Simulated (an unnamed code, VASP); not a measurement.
**Si4Se3: VASP beside the unnamed code**

```xyz
7
Lattice="5.2000 0.0000 0.0000 0.0000 5.2000 0.0000 0.0000 0.0000 5.2000" Properties=species:S:1:pos:R:3 pbc="T T T"
Si    1.0400    1.0400    1.0400
Si    4.1600    4.1600    1.0400
Si    4.1600    1.0400    4.1600
Si    1.0400    4.1600    4.1600
Se    2.6000    0.0000    2.6000
Se    0.0000    2.6000    2.6000
Se    2.6000    2.6000    0.0000
```

Alike in both runs: task relaxation of cell and atoms; functional PBE; k mesh 3 × 3 × 3; occupations gaussian, width 0.2 eV; no spin polarisation.

|  | VASP | unnamed code |
| --- | --- | --- |
| version | VASP 6.6.1 | unnamed code |
| potentials or method | VASP PAW PBE potentials, release 64 (Si, Se), cutoff 500 eV | scalar-relativistic, plane waves, PAW |
| valence electrons in the cell | 34 | 64 |

|  | VASP | unnamed code | unnamed code less VASP |
| --- | --- | --- | --- |
| gap on the k mesh at the Fermi level, each at its own relaxed structure (eV) | none | none | - |
| relaxed volume (Å³/atom) | 20.03 | 19.96 | -0.069 |
| relaxed cell length with the largest relative difference (Å) | 5.195 | 5.189 | -0.0060 |

A gap of «none» marks a metal or a gap that the smearing closes. VASP's potentials hold 34 valence electrons a cell and the unnamed code's 64, so a difference there can come from the potentials and not from the codes.

The k mesh is coarse, so the values compare programs but aren't converged. Noted on VASP's run: too few bands were computed for a metal, which may touch its energy and stress.

Run times:

|  | VASP | unnamed code |
| --- | --- | --- |
| wall time | not given | 26 s |
| run on | 1 core | 1 thread |
| processor | Intel Xeon 8259CL | Intel Xeon at 2.5 GHz (Skylake/Cascade Lake) |
| launch command | `mpirun -np 1 vasp_std > vasp.out` | `dft run input.yaml --threads 1 --pin off --max-ram 2560MiB --backend cpu --events-out ev --progress --plain --runs-dir out` |

Each run was timed once on a shared host, so it is rough. The unnamed code's time covers its whole relaxation, of 5 steps. The unnamed code was a development build.

A second look at the settings:

There is a warning in the output of the VASP run above:

```
Your highest band is occupied at some k-points! Unless you are
performing a calculation for an insulator or semiconductor, without
unoccupied bands, you have included TOO FEW BANDS!! Please increase
the parameter NBANDS in file INCAR to ensure that the highest band
is unoccupied at all k-points. It is always recommended to include
a few unoccupied bands to accelerate the convergence of
molecular-dynamics runs (even for insulators or semiconductors),
since the presence of unoccupied bands improves wavefunction
prediction and helps to suppress 'band-crossings'.
```

With 21 bands the highest one wasn't always empty. A run without an empty band can't tell whether further states should be occupied, and if they should, its results are off.

So the calculation was run again with this line in the INCAR, and nothing else changed:

```
NBANDS = 30
```

The warning no longer appears.

|  | first run | second run |
| --- | --- | --- |
| relaxed volume per atom (Å³) | 20.03 | 20.10 |
| relaxed length of the first cell vector (Å) | 5.195 | 5.201 |

Here the values hardly move, which could only be known by checking.

Both runs used VASP 6.6.1, the later one in a build with local bug fixes.
